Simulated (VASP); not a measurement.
Input of a VASP 6.6.1 run:

File INCAR:

```
SYSTEM = InP
PREC = Accurate
ENCUT = 520
EDIFF = 1E-8
ISMEAR = 0
SIGMA = 0.01
LREAL = .FALSE.
LASPH = .TRUE.
NELM = 60
ALGO = Normal
ISIF = 2
LWAVE = .FALSE.
LCHARG = .FALSE.
METAGGA = R2SCAN
LMIXTAU = .TRUE.
LCALCEPS = .TRUE.
```

Contents of KPOINTS:

```
regular mesh
0
G
  6 6 6
  0 0 0
```

The input POSCAR:

```
InP
1.0
    0.0000000000      2.9242497585      2.9242497585
    2.9242497585      0.0000000000      2.9242497585
    2.9242497585      2.9242497585      0.0000000000
In P
1 1
Direct
    0.0000000000      0.0000000000      0.0000000000
    0.2500000000      0.2500000000      0.2500000000
```

Potentials or basis: VASP PAW PBE potentials, release 64 (In_d, P).

The run is started by

```console
$ cat potpaw_PBE.64/In_d/POTCAR potpaw_PBE.64/P/POTCAR > POTCAR
$ mpirun -np 1 vasp_std > vasp.out
```

**Question.** Predict the electronic dielectric tensor (diagonal).

**Answer.** 8.99.

**Question.** What does it give for the Born charges (mean of the diagonal)?

**Answer.** In +2.53; P -2.53 e.

**Question.** What does it give for the band gap on the k mesh?

**Answer.** 1.21 eV.

Dipole moments of the cell (e·Å, modulo the quantum; the electronic one includes what the last applied field induces): ionic 7.311, 7.311, 7.311; electronic 0.009, 0.009, 0.031

Caveat: the cell differs from its parent crystal (strain -1.0%); spin-orbit coupling is left out, which moves the levels of the heavy elements.

Time and hardware: the VASP run behind this (2 atoms in its input) took 19 min (wall time) on one MPI rank of Intel Xeon 6975P-C (Granite Rapids). The host was shared with other jobs.

Checking the settings:

The output of the VASP run above holds a warning:

```
One or more components of EFIELD_PEAD are too large for comfort. In
all probability, you are too near to the onset of Zener tunneling.
Possible SOLUTIONS:
) Choose a smaller electric field.
) Use a less dense grid of k-points.
```

The finite field is too strong for this gap and k mesh. Near the onset of Zener tunnelling the polarised state is no longer stable, and the response needn't be linear. A weaker field also needs a tight EDIFF, as the signal shrinks with it.

So the calculation was run again with this line in the INCAR, and nothing else changed:

```
EFIELD_PEAD = 0.002 0.002 0.002
```

The warning no longer appears.

|  | first run | second run |
| --- | --- | --- |
| electronic dielectric constant, mean of the diagonal | 8.99 | 8.90 |
| largest Born charge in size, mean of the diagonal (e) | 2.53 | 2.53 |

With the change the dielectric constant falls by 0.09 (1.0 %). The weaker field's signal is nearer the noise of the electronic convergence, so the difference is a guide to the uncertainty rather than a correction.

Both runs used VASP 6.6.1, the later one in a build with local bug fixes that don't change this comparison. The second took 17 min on one core of an Intel Xeon 6975P-C, on a shared host.
